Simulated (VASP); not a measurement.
Set up this calculation in VASP 6.6.1, as the native input.

```
Task                   : relaxation of cell and atoms
Functional             : PBE
Potentials or basis    : VASP PAW PBE potentials, release 64 (Ta_pv, Si)
Cutoff                 : 600 eV
k mesh                 : 6 × 6 × 1
Occupations            : gaussian, width 0.1 eV
Spin                   : no spin polarisation
Dipole correction      : no
Further INCAR settings : ALGO = Normal; EDIFF = 1e-06; IBRION = 2; EDIFFG = -0.04; NSW = 90; ISIF = 3
```

The structure of TaSi5 lies in POSCAR:

```
TaSi5
1.0
    2.9840038200      0.0000000000      0.0000000000
   -1.4920019100      2.5842231100      0.0000000000
    0.0000000000      0.0000000000     15.0790385500
Ta Si
1 5
Direct
    0.0000000000      0.0000000000      0.0000000000
    0.6666666700      0.3333333300      0.8349520000
    0.0000000000      0.0000000000      0.6673210300
    0.6666666700      0.3333333300      0.5000000000
    0.0000000000      0.0000000000      0.3326789700
    0.6666666700      0.3333333300      0.1650480000
```

These files were run (other wordings do the same):

INCAR

```
SYSTEM = TaSi5
ALGO = Normal ; EDIFF = 1E-6
EDIFFG = -0.04 ; ENCUT = 600
GGA = PE ; IBRION = 2
ISIF = 3 ; ISMEAR = 0
LASPH = .TRUE. ; LCHARG = .FALSE.
LREAL = .FALSE. ; LWAVE = .FALSE.
NELM = 60 ; NSW = 90
PREC = Accurate ; SIGMA = 0.1
```

KPOINTS

```
k-points
0
G
  6 6 1
  0 0 0
```

Potentials or basis: VASP PAW PBE potentials, release 64 (Ta_pv, Si).

Run with:

```bash
$ cat potpaw_PBE.64/Ta_pv/POTCAR potpaw_PBE.64/Si/POTCAR > POTCAR
$ mpirun -np 1 vasp_std > vasp.out
```

It gave:

```json
{"Relaxed volume": "15.50 Å³/atom", "Relaxed cell": "a = 2.777 Å, b = 2.777 Å, c = 13.926 Å, α = 90.00°, β = 90.00°, γ = 120.00°", "Space group after relaxing (to 0.05 Å)": "P-6m2 (No. 187)", "Energy gained by relaxing": "260.6 meV/atom", "Ionic steps": "11", "Pressure after relaxing": "0.1 GPa", "Largest force after relaxing": "0.020 eV/Å"}
```

Caveat: the k points lie up to 0.45 Å⁻¹ apart in the final cell; the volume moved by over 15 % at a fixed basis, so the end points are rough.

Wall time 81 s on 1 thread of Intel(R) Xeon(R) 6975P-C (Granite Rapids) (shared host), peak memory 0.26 GiB.

Refining the calculation:

There is a warning in the output of the VASP run above:

```
Your highest band is occupied at some k-points! Unless you are
performing a calculation for an insulator or semiconductor, without
unoccupied bands, you have included TOO FEW BANDS!! Please increase
the parameter NBANDS in file INCAR to ensure that the highest band
is unoccupied at all k-points. It is always recommended to include
a few unoccupied bands to accelerate the convergence of
molecular-dynamics runs (even for insulators or semiconductors),
since the presence of unoccupied bands improves wavefunction
prediction and helps to suppress 'band-crossings'.
```

With 19 bands the highest one wasn't always empty. A run without an empty band can't tell whether further states should be occupied, and if they should, its results are off.

The run was repeated with this line in the INCAR, and nothing else changed:

```
NBANDS = 27
```

The warning no longer appears.

|  | first run | second run |
| --- | --- | --- |
| relaxed volume per atom (Å³) | 15.50 | 15.52 |
| relaxed length of the first cell vector (Å) | 2.777 | 2.780 |
| relaxed length of the third cell vector (Å) | 13.926 | 13.918 |

Here the values hardly move, which could only be known by checking.

Both runs used VASP 6.6.1, the later one in a build with local bug fixes. The second took 162 s on one core of an Intel Xeon 6975P-C, on a shared host.
